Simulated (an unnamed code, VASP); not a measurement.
**Mo2N: VASP beside the unnamed code**

Aim: how closely do two programs agree when they are given the same cell, functional and k mesh? The cell is taken from a series of runs on this material, whose earlier steps may have relaxed, scaled, displaced or heated it; both programs get it as it stands.

Main program and level: unnamed code; plane waves, with VASP 6.6.1 beside it; PBE.

## 1. Set-up

The cell holds 3 atoms: 1 N and 2 Mo. Cell: a = 2.801 Å, b = 2.886 Å, c = 28.600 Å, α = 90.0°, β = 90.0°, γ = 119.0°. Vacuum lies along c.

As a file:

```cif
data_structure
_symmetry_space_group_name_H-M 'P 1'
_symmetry_Int_Tables_number 1
_cell_length_a 2.8011
_cell_length_b 2.8856
_cell_length_c 28.6000
_cell_angle_alpha 90.000
_cell_angle_beta 90.000
_cell_angle_gamma 119.037
_cell_volume 202.12
loop_
_atom_site_label
_atom_site_type_symbol
_atom_site_fract_x
_atom_site_fract_y
_atom_site_fract_z
_atom_site_occupancy
N1 N 0.00000 0.00000 0.34965 1
Mo2 Mo 0.32390 0.64779 0.39615 1
Mo3 Mo 0.67610 0.35221 0.30315 1
```

## 2. VASP: zone-centre phonons, PBE

Second derivatives magnify differences that forces hide, and they need a tight electronic threshold.

Lines of VASP's logs that name or quote its potential files are left out.

Contents of INCAR:

```
SYSTEM = Mo2N
PREC = Accurate
ENCUT = 600
EDIFF = 1E-08
NELM = 120
ISMEAR = 1
SIGMA = 0.2
LREAL = .FALSE.
ALGO = Normal
GGA = PE
NBANDS = 22
LASPH = .TRUE.
LORBIT = 11
LWAVE = .FALSE.
LCHARG = .FALSE.
ISIF = 2
LDIPOL = .TRUE.
IDIPOL = 3
DIPOL = 0.5 0.5 0.35
LVHAR = .TRUE.
IBRION = 8
GGA_COMPAT = .FALSE.
NELMDL = -8
KPAR = 2
```

Contents of POSCAR:

```
Mo2N
1.0
    2.8011454422      0.0000000000      0.0000000000
   -1.4005727211      2.5228976371      0.0000000000
    0.0000000000      0.0000000000     28.6000000000
N Mo
1 2
Direct
    0.0000000000      0.0000000000      0.3496503497
    0.3238953954      0.6477907908      0.3961527112
    0.6761046046      0.3522092092      0.3031479882
```

Contents of KPOINTS:

```
Automatic mesh
0
Gamma
18 18 1
0 0 0
```

Potentials, in the order of the species: N and Mo_sv (PBE family, release 64).

Run with:

```sh
> mpirun -np 2 vasp_std
```

Numbers of over 12 decimals in the logs are rounded to 6 here.

The log of the run:

```text
[banner, memory and clock lines left out]
running    2 mpi-ranks, on    1 nodes
 distrk:  each k-point on    1 cores,    2 groups
 distr:  one band on    1 cores,    1 groups

 POSCAR found type information on POSCAR N Mo
 POSCAR found :  2 types and       3 ions
 LDA part: xc-table for (Slater+PW92), standard interpolation
 POSCAR, INCAR and KPOINTS ok, starting setup
 FFT: planning ... GRIDC
 FFT: planning ... GRID_SOFT
 FFT: planning ... GRID
 WAVECAR not read
 entering main loop
       N       E                     dE             d eps       ncg     rms          rms(c)
DAV:   1     0.310582152760E+03    0.31058E+03   -0.19646E+04  5372   0.134E+03
DAV:   2    -0.109628238035E+02   -0.32154E+03   -0.31093E+03  5046   0.353E+02
DAV:   3    -0.310266701807E+02   -0.20064E+02   -0.19105E+02  5118   0.780E+01
DAV:   4    -0.318246265776E+02   -0.79796E+00   -0.76490E+00  5018   0.135E+01
DAV:   5    -0.318504101126E+02   -0.25784E-01   -0.25673E-01  5086   0.204E+00
DAV:   6    -0.318514656664E+02   -0.10556E-02   -0.10550E-02  5340   0.314E-01
DAV:   7    -0.318514807947E+02   -0.15128E-04   -0.15128E-04  5126   0.347E-02
DAV:   8    -0.318514811553E+02   -0.36066E-06   -0.36071E-06  5266   0.493E-03    0.293E+01
DAV:   9    -0.285227205552E+02    0.33288E+01   -0.23107E+01  4696   0.326E+01    0.841E+00
DAV:  10    -0.281619562556E+02    0.36076E+00   -0.35814E+00  4656   0.117E+01    0.664E+00
DAV:  11    -0.280210919831E+02    0.14086E+00   -0.69802E-01  4544   0.624E+00    0.511E-01
DAV:  12    -0.280190111742E+02    0.20808E-02   -0.35611E-02  4628   0.152E+00    0.244E-01
DAV:  13    -0.280183575833E+02    0.65359E-03   -0.18802E-03  5264   0.344E-01    0.835E-02
DAV:  14    -0.280181212266E+02    0.23636E-03   -0.29605E-04  4872   0.115E-01    0.363E-02
[...]
DAV:  22    -0.280183050379E+02   -0.10974E-04   -0.59512E-07  3684   0.188E-03    0.429E-04
DAV:  23    -0.280183100889E+02   -0.50511E-05   -0.18300E-07  3772   0.136E-03    0.252E-04
DAV:  24    -0.280183126382E+02   -0.25492E-05   -0.87457E-08  3520   0.685E-04    0.115E-04
DAV:  25    -0.280183135556E+02   -0.91748E-06   -0.27773E-08  3046   0.359E-04    0.452E-05
DAV:  26    -0.280183137342E+02   -0.17854E-06   -0.36863E-09  2794   0.183E-04    0.184E-05
DAV:  27    -0.280183137815E+02   -0.47309E-07   -0.55683E-10  2604   0.821E-05    0.730E-06
DAV:  28    -0.280183137964E+02   -0.14910E-07   -0.15287E-10  2560   0.495E-05    0.334E-06
DAV:  29    -0.280183137994E+02   -0.29618E-08    0.17713E-10  2260   0.265E-05
   1 F= -.28018314E+02 E0= -.28018019E+02  d E =-.883737E-03
 Linear response reoptimize wavefunctions to high precision
DAV:   1    -0.280183138002E+02   -0.78899E-09    0.23849E-10  2560   0.156E-05
DAV:   2    -0.280183138002E+02   -0.36380E-11    0.26039E-10  2188   0.637E-06
 Linear response DOF=           6
 Linear response progress:
  Degree of freedom:   1/  6
       N       E                     dE             d eps       ncg     rms          rms(c)
RMM:   1    -0.238375424734E+00   -0.23838E+00    0.48519E-02  8481   0.234E+00
RMM:   2    -0.225529927411E+00    0.12845E-01   -0.20755E-02  6365   0.597E-01    0.274E-01
RMM:   3    -0.226790734628E+00   -0.12608E-02   -0.32450E-03  6758   0.204E-01    0.146E-01
RMM:   4    -0.228408645271E+00   -0.16179E-02   -0.70201E-04  6587   0.130E-01    0.270E-02
RMM:   5    -0.228463296936E+00   -0.54652E-04   -0.62291E-05  7576   0.341E-02    0.670E-03
RMM:   6    -0.228410868983E+00    0.52428E-04   -0.52369E-06  7318   0.857E-03    0.213E-03
RMM:   7    -0.228408168001E+00    0.27010E-05   -0.66224E-07  7168   0.278E-03    0.703E-04
RMM:   8    -0.228412606148E+00   -0.44381E-05   -0.37139E-07  7787   0.108E-03    0.301E-04
RMM:   9    -0.228415966015E+00   -0.33599E-05   -0.13110E-07  7334   0.429E-04    0.638E-05
RMM:  10    -0.228415234307E+00    0.73171E-06   -0.63496E-08  7845   0.130E-04    0.182E-05
RMM:  11    -0.228415203490E+00    0.30817E-07   -0.56603E-08  7693   0.456E-05    0.700E-06
RMM:  12    -0.228415150710E+00    0.52780E-07   -0.22079E-08  7480   0.174E-05    0.305E-06
RMM:  13    -0.228415156062E+00   -0.53522E-08   -0.19860E-08  6709   0.101E-05    0.108E-06
 first order change of Fermi-energy  -0.13851E-01
 force on displaced ion       1 direction 1 :  -0.178   0.000   0.000
 Linear response progress:
  Degree of freedom:   2/  6
[...]
RMM:   6    -0.265632749685E+00    0.84768E-03   -0.98463E-04  5642   0.185E-01    0.176E-02
RMM:   7    -0.265633471364E+00   -0.72168E-06   -0.12298E-04  7141   0.459E-02    0.860E-03
RMM:   8    -0.265616605178E+00    0.16866E-04   -0.13329E-05  6868   0.109E-02    0.307E-03
RMM:   9    -0.265638872619E+00   -0.22267E-04   -0.31317E-06  6873   0.441E-03    0.195E-03
RMM:  10    -0.265653245663E+00   -0.14373E-04   -0.15274E-06  6744   0.252E-03    0.839E-04
RMM:  11    -0.265663358928E+00   -0.10113E-04   -0.12218E-06  6623   0.235E-03    0.353E-04
RMM:  12    -0.265661877156E+00    0.14818E-05   -0.25404E-07  6942   0.969E-04    0.262E-04
RMM:  13    -0.265658583042E+00    0.32941E-05   -0.44679E-07  7271   0.832E-04    0.176E-04
RMM:  14    -0.265656523320E+00    0.20597E-05   -0.13962E-07  7362   0.380E-04    0.981E-05
RMM:  15    -0.265655013456E+00    0.15099E-05   -0.10806E-08  7237   0.341E-04    0.441E-05
[...]
RMM:   4    -0.531175987101E+00    0.16555E-02   -0.18070E-03 15396   0.231E-01    0.423E-02
RMM:   5    -0.531128801103E+00    0.47186E-04   -0.46172E-04 15401   0.923E-02    0.677E-02
RMM:   6    -0.530978373009E+00    0.15043E-03   -0.17812E-04 13964   0.569E-02    0.731E-03
RMM:   7    -0.531103416674E+00   -0.12504E-03   -0.52364E-05 14813   0.247E-02    0.309E-03
RMM:   8    -0.531160468828E+00   -0.57052E-04   -0.65980E-05 15341   0.106E-02    0.145E-03
RMM:   9    -0.531196085741E+00   -0.35617E-04   -0.87288E-05 15377   0.591E-03    0.278E-04
RMM:  10    -0.531194764952E+00    0.13208E-05   -0.72502E-05 16336   0.316E-03    0.163E-04
RMM:  11    -0.531195928420E+00   -0.11635E-05   -0.51552E-05 15679   0.197E-03    0.988E-05
RMM:  12    -0.531196926263E+00   -0.99784E-06   -0.32593E-05 15233   0.134E-03    0.287E-05
RMM:  13    -0.531196551928E+00    0.37433E-06   -0.21964E-05 15412   0.841E-04    0.496E-05
RMM:  14    -0.531196821814E+00   -0.26989E-06   -0.14649E-05 16159   0.555E-04    0.588E-05
[...]
RMM:  20    -0.531198916698E+00    0.16470E-07   -0.11195E-06 16059   0.608E-05    0.304E-06
RMM:  21    -0.531198891433E+00    0.25265E-07   -0.76519E-07 14256   0.447E-05    0.151E-06
RMM:  22    -0.531198847528E+00    0.43905E-07   -0.56173E-07 13690   0.335E-05    0.246E-06
RMM:  23    -0.531198807046E+00    0.40483E-07   -0.39199E-07 14023   0.260E-05    0.471E-06
RMM:  24    -0.531198832405E+00   -0.25360E-07   -0.29094E-07 11670   0.199E-05    0.392E-06
RMM:  25    -0.531198874513E+00   -0.42108E-07   -0.19127E-07 14215   0.175E-05    0.227E-06
RMM:  26    -0.531198912165E+00   -0.37652E-07   -0.13365E-07 15373   0.151E-05    0.423E-07
RMM:  27    -0.531198920110E+00   -0.79453E-08   -0.86588E-08 11368   0.109E-05    0.264E-07
 first order change of Fermi-energy   0.64496E-02
 force on displaced ion       2 direction 1 :  -3.002   0.020  -0.022
 Linear response progress:
  Degree of freedom:   5/  6
       N       E                     dE             d eps       ncg     rms          rms(c)
RMM:   1    -0.745242183447E+00   -0.74524E+00    0.37088E+00  4198   0.207E+01
RMM:   2    -0.542804597404E+00    0.20244E+00   -0.30432E-01  5808   0.387E+00    0.212E-01
RMM:   3    -0.541399817857E+00    0.14048E-02   -0.11912E-02  7898   0.623E-01    0.122E-01
[... 4 lines left out ...]
RMM:   8    -0.539981311434E+00   -0.35585E-04   -0.15703E-05  8243   0.860E-03    0.215E-03
RMM:   9    -0.540029461452E+00   -0.48150E-04   -0.14333E-05  7759   0.583E-03    0.557E-04
RMM:  10    -0.540025093046E+00    0.43684E-05   -0.87828E-06  7957   0.293E-03    0.208E-04
RMM:  11    -0.540027795756E+00   -0.27027E-05   -0.62047E-06  9103   0.168E-03    0.102E-04
RMM:  12    -0.540028437371E+00   -0.64162E-06   -0.36986E-06  8333   0.985E-04    0.467E-05
RMM:  13    -0.540028722233E+00   -0.28486E-06   -0.22595E-06  8729   0.635E-04    0.319E-05
RMM:  14    -0.540029407812E+00   -0.68558E-06   -0.14366E-06  8385   0.426E-04    0.150E-05
RMM:  15    -0.540029621402E+00   -0.21359E-06   -0.91130E-07  8952   0.282E-04    0.118E-05
RMM:  16    -0.540030045650E+00   -0.42425E-06   -0.64554E-07  7768   0.206E-04    0.710E-06
RMM:  17    -0.540030068573E+00   -0.22924E-07   -0.37590E-07  9129   0.134E-04    0.259E-06
RMM:  18    -0.540030089421E+00   -0.20847E-07   -0.24821E-07  8507   0.894E-05    0.292E-06
RMM:  19    -0.540030184262E+00   -0.94841E-07   -0.14352E-07  7718   0.690E-05    0.287E-06
RMM:  20    -0.540030117545E+00    0.66717E-07   -0.10201E-07  7268   0.498E-05    0.224E-06
RMM:  21    -0.540030158390E+00   -0.40845E-07   -0.67794E-08  7785   0.393E-05    0.557E-07
RMM:  22    -0.540030163989E+00   -0.55993E-08   -0.50382E-08  7639   0.268E-05    0.120E-06
 first order change of Fermi-energy   0.10472E+00
 force on displaced ion       2 direction 2 :   0.000  -3.104   0.142
 Linear response progress:
  Degree of freedom:   6/  6
       N       E                     dE             d eps       ncg     rms          rms(c)
RMM:   1    -0.116818749323E+01   -0.11682E+01    0.37320E+00  5181   0.205E+01
RMM:   2    -0.975710464329E+00    0.19248E+00   -0.54451E-01  5859   0.409E+00    0.202E+00
RMM:   3    -0.321355255801E+01   -0.22378E+01   -0.21496E+00  7870   0.574E+00    0.856E+00
RMM:   4    -0.779005025944E+00    0.24345E+01   -0.10765E+00  8307   0.440E+00    0.615E-01
RMM:   5    -0.771747622654E+00    0.72574E-02   -0.62699E-02  8004   0.106E+00    0.187E-01
RMM:   6    -0.772647315102E+00   -0.89969E-03   -0.93142E-03  8603   0.390E-01    0.612E-02
RMM:   7    -0.773067154900E+00   -0.41984E-03   -0.18725E-03  8727   0.154E-01    0.346E-02
RMM:   8    -0.773241593018E+00   -0.17444E-03   -0.66882E-04  8345   0.755E-02    0.142E-02
RMM:   9    -0.773308848684E+00   -0.67256E-04   -0.16594E-04  8015   0.373E-02    0.825E-03
RMM:  10    -0.773419606279E+00   -0.11076E-03   -0.49559E-05  8087   0.216E-02    0.453E-03
RMM:  11    -0.773454857084E+00   -0.35251E-04   -0.25522E-05  8276   0.117E-02    0.167E-03
RMM:  12    -0.773493406290E+00   -0.38549E-04   -0.34484E-06  7471   0.861E-03    0.993E-04
RMM:  13    -0.773496889381E+00   -0.34831E-05    0.78287E-07  7747   0.475E-03    0.569E-04
RMM:  14    -0.773487595933E+00    0.92934E-05    0.26109E-06  8488   0.309E-03    0.585E-04
[...]
RMM:  22    -0.773456154079E+00   -0.14695E-05    0.18802E-07  7774   0.134E-04    0.145E-05
RMM:  23    -0.773457161665E+00   -0.10076E-05    0.14259E-07  7654   0.923E-05    0.811E-06
RMM:  24    -0.773457361679E+00   -0.20001E-06    0.85592E-08  7895   0.586E-05    0.185E-06
RMM:  25    -0.773457451722E+00   -0.90043E-07    0.62929E-08  7992   0.384E-05    0.181E-06
RMM:  26    -0.773457434323E+00    0.17399E-07    0.46178E-08  7593   0.275E-05    0.134E-06
RMM:  27    -0.773457361966E+00    0.72357E-07    0.22797E-08  7890   0.228E-05    0.284E-07
RMM:  28    -0.773457376647E+00   -0.14681E-07    0.17794E-08  7323   0.166E-05    0.429E-07
RMM:  29    -0.773457369453E+00    0.71942E-08    0.80188E-09  5485   0.138E-05    0.374E-07
 first order change of Fermi-energy  -0.35167E+00
 force on displaced ion       2 direction 3 :   0.000   0.177 -42.855
 Linear response finished
```

From OUTCAR (step 2):

```text
ion  position               nearest neighbor table
   1  0.000  0.000  0.350-   3 2.11   2 2.11   3 2.13   3 2.13   2 2.13   2 2.13
   2  0.324  0.648  0.396-   1 2.11   1 2.13   1 2.13   3 3.10   3 3.10   3 3.20
   3  0.676  0.352  0.303-   1 2.11   1 2.13   1 2.13   2 3.10   2 3.10   2 3.20

  LATTYP: Found a base centered orthorhombic cell.
 ALAT       =     2.8011454422
 B/A-ratio  =     1.8013328398
 C/A-ratio  =    10.2101088966

 Subroutine GETGRP returns: Found  4 space group operations
 (whereof  2 operations were pure point group operations)

The static configuration has the point symmetry C_1h.
 The point group associated with its full space group is C_2h.

 Found     91 irreducible k-points:

   k-points           NKPTS =     91   k-points in BZ     NKDIM =     91   number of bands    NBANDS=     22

   dimension x,y,z NGX =    24 NGY =   24 NGZ =  240
   dimension x,y,z NGXF=    48 NGYF=   48 NGZF=  480

   ENCUT  =  600.0 eV  44.10 Ry    6.64 a.u.   5.59  5.76 57.12*2*pi/ulx,y,z

   NELECT =      33.0000    total number of electrons

 k-points in reciprocal lattice and weights: Automatic mesh
   0.00000000  0.00000000  0.00000000       0.003
   0.05555556 -0.00000000  0.00000000       0.012
   0.11111111 -0.00000000  0.00000000       0.012
   0.16666667  0.00000000  0.00000000       0.012
   0.22222222 -0.00000000  0.00000000       0.012
   0.27777778  0.00000000  0.00000000       0.012
   0.33333333 -0.00000000  0.00000000       0.012
   0.38888889 -0.00000000  0.00000000       0.012
   0.44444444 -0.00000000  0.00000000       0.012
[...]
0.11111111  0.44444444  0.00000000       0.006
   0.00000000  0.50000000  0.00000000       0.003

 dipolmoment           0.000000      0.000000      0.000000 electrons x Angstroem

 average (electrostatic) potential at core
       1 -72.5585       2 -83.9970       3 -83.9970

  Total       -0.8304273     -1.0015606      0.0582857      0.0000000      0.0000914      0.0000000
  in kB       -6.5828033     -7.9393784      0.4620313      0.0000000      0.0007242      0.0000000
  external PRESSURE =      -4.6867168 kB  Pullay stress =       0.0000000 kB

  energy-cutoff  :      600.00
  volume of cell :      202.12
      direct lattice vectors                 reciprocal lattice vectors
     2.801145442  0.000000000  0.000000000     0.356996815  0.198184814  0.000000000
    -1.400572721  2.522897637  0.000000000     0.000000000  0.396369629  0.000000000
     0.000000000  0.000000000 28.600000000     0.000000000  0.000000000  0.034965035

 POSITION                                       TOTAL-FORCE (eV/Angst)
 -----------------------------------------------------------------------------------
      0.00000      0.00000     10.00000         0.000000      0.000000     -0.000000
      0.00000      1.63431     11.32997        -0.000000      0.000002      0.045059
      1.40057      0.88859      8.67003         0.000000     -0.000002     -0.045059
 -----------------------------------------------------------------------------------
    total drift:                               -0.000000     -0.000002      0.000038

 Eigenvectors and eigenvalues of the dynamical matrix
 ----------------------------------------------------

   1 f  =   20.084466 THz   126.194421 2PiTHz  669.945672 cm-1    83.062640 meV
             X         Y         Z           dx          dy          dz
      0.000000  0.000000 10.000000     0.000000    0.005477   -0.560761
      0.000000  1.634310 11.329968     0.000000   -0.000955    0.585455
      1.400573  0.888588  8.670032    -0.000000   -0.000955    0.585455

   2 f  =    8.791140 THz    55.236363 2PiTHz  293.240873 cm-1    36.357218 meV
             X         Y         Z           dx          dy          dz
      0.000000  0.000000 10.000000     0.000000    0.965590    0.000802
      0.000000  1.634310 11.329968     0.000000   -0.183843   -0.004432
      1.400573  0.888588  8.670032    -0.000000   -0.183843   -0.004432

   3 f  =    6.013562 THz    37.784327 2PiTHz  200.590850 cm-1    24.870085 meV
             X         Y         Z           dx          dy          dz
      0.000000  0.000000 10.000000     0.000000    0.000000    0.000000
      0.000000  1.634310 11.329968     0.000000   -0.016299    0.706919
      1.400573  0.888588  8.670032    -0.000000    0.016299   -0.706919

   4 f  =    3.880151 THz    24.379710 2PiTHz  129.427918 cm-1    16.047009 meV
             X         Y         Z           dx          dy          dz
      0.000000  0.000000 10.000000     0.000000   -0.000000   -0.000000
      0.000000  1.634310 11.329968    -0.707107   -0.000000   -0.000000
      1.400573  0.888588  8.670032     0.707107   -0.000000   -0.000000

   5 f  =    3.251760 THz    20.431411 2PiTHz  108.467040 cm-1    13.448193 meV
             X         Y         Z           dx          dy          dz
      0.000000  0.000000 10.000000     0.000000    0.000000    0.000000
      0.000000  1.634310 11.329968     0.000000   -0.706919   -0.016299
      1.400573  0.888588  8.670032    -0.000000    0.706919    0.016299

   6 f  =    1.829913 THz    11.497683 2PiTHz   61.039330 cm-1     7.567909 meV
             X         Y         Z           dx          dy          dz
      0.000000  0.000000 10.000000    -0.963206   -0.000000   -0.000000
      0.000000  1.634310 11.329968     0.190046   -0.000000   -0.000000
      1.400573  0.888588  8.670032     0.190046   -0.000000   -0.000000

   7 f/i=    0.007115 THz     0.044707 2PiTHz    0.237341 cm-1     0.029427 meV
             X         Y         Z           dx          dy          dz
      0.000000  0.000000 10.000000     0.000000   -0.259997    0.000049
      0.000000  1.634310 11.329968     0.000000   -0.682789    0.000126
      1.400573  0.888588  8.670032     0.000000   -0.682789    0.000126

   8 f/i=    0.015158 THz     0.095241 2PiTHz    0.505617 cm-1     0.062689 meV
             X         Y         Z           dx          dy          dz
      0.000000  0.000000 10.000000     0.268766    0.000000   -0.000000
      0.000000  1.634310 11.329968     0.681089    0.000000   -0.000000
      1.400573  0.888588  8.670032     0.681089    0.000000   -0.000000

   9 f/i=   17.321127 THz   108.831852 2PiTHz  577.770611 cm-1    71.634394 meV
             X         Y         Z           dx          dy          dz
      0.000000  0.000000 10.000000     0.000000    0.002789    0.827977
      0.000000  1.634310 11.329968     0.000000   -0.000428    0.396513
      1.400573  0.888588  8.670032     0.000000   -0.000428    0.396513

 ELASTIC MODULI CONTR FROM IONIC RELAXATION (kBar)
 Direction    XX          YY          ZZ          XY          YZ          ZX
 --------------------------------------------------------------------------------
 XX        -322.5727   -166.1922   -287.4829      0.0000     49.9581     -0.0000
 YY        -166.1922   -360.1978   -290.8187      0.0000    -50.5723     -0.0000
 ZZ        -287.4829   -290.8187   -330.3788      0.0000      4.8623     -0.0000
 XY           0.0000      0.0000      0.0000    -16.7557     -0.0000     44.0910
 YZ          49.9581    -50.5723      4.8623     -0.0000    -28.9460      0.0000
 ZX          -0.0000     -0.0000     -0.0000     44.0910      0.0000   -116.0215
 --------------------------------------------------------------------------------

 vacuum level on the upper side and lower side of the slab         3.252         3.252
```

This run has no spin polarisation, so a moment on Mo, if there is one, isn't seen. Its electron count is odd, so without a moment it is a metal by construction. Energies printed during the response cycles are not total energies of the cell.

## Correction: the dipole correction in a response run

The input of VASP's phonon run in step 2 combines linear response (IBRION = 8) with the dipole correction (LDIPOL). VASP doesn't warn of that, but in this version the combination can spoil the modes that move atoms along the normal. The modes show it: a free slab can be moved in any direction at no cost, so three of them must be zero, yet only two lie within 10 cm⁻¹ of zero.

The rerun leaves the dipole correction out. Changes to INCAR:

```diff
-LDIPOL = .TRUE.
-IDIPOL = 3
-DIPOL = 0.5 0.5 0.35
-LVHAR = .TRUE.
-KPAR = 2
+KPAR = 8
```

KPAR shares the k points among the ranks. The runs of the test:

| run | LDIPOL |
| --- | --- |
| first run | on |
| rerun | off |
| finite displacements | on |

The modes in cm⁻¹, with imaginary ones negative and each column sorted, so that a row need not be the same vibration throughout:

| no. | first run | rerun | finite displacements |
| --- | --- | --- | --- |
| 1 | -577.8 | -0.5 | -0.7 |
| 2 | -0.5 | -0.3 | -0.1 |
| 3 | -0.2 | -0.1 | 0.0 |
| 4 | 61.0 | 61.0 | 62.1 |
| 5 | 108.5 | 108.5 | 108.2 |
| 6 | 129.4 | 129.4 | 129.4 |
| 7 | 200.6 | 200.7 | 200.6 |
| 8 | 293.2 | 293.2 | 292.2 |
| 9 | 669.9 | 609.6 | 609.6 |

Finite displacements (IBRION = 6) are an independent check, and do work with the dipole correction. Row by row, the rerun and that check differ by at most 1.1 cm⁻¹. The first run was on 2 MPI ranks of Intel Xeon 6975P-C (Granite Rapids), shared host. The new runs used another build of VASP 6.6.1, on 8 MPI ranks of AMD EPYC (Zen 4) in a virtual machine, shared host.

Row by row, the first run and the rerun differ most at no. 1 (-577.8 against -0.5 cm⁻¹) and no. 9 (669.9 against 609.6 cm⁻¹). These values supersede the first ones. Other numbers and conclusions above still rest on the first settings, and may be off too.

(Continued in part 2 of 2.)

[Lines on the potential files, build, host, timing and source positions are cut from VASP's logs without a mark.]

[Logs are printed without paths, hosts, clocks, repeated set-up lines and the standing remarks that a program may print on its own settings, such as how far it seeks lower states.]

[Hosts, paths, dates, database ids (printed as entryN), source tags and the programs' standing remarks are cut or masked in the printed files.]

[VASP runs that did not converge can be left out without a line of their own.]
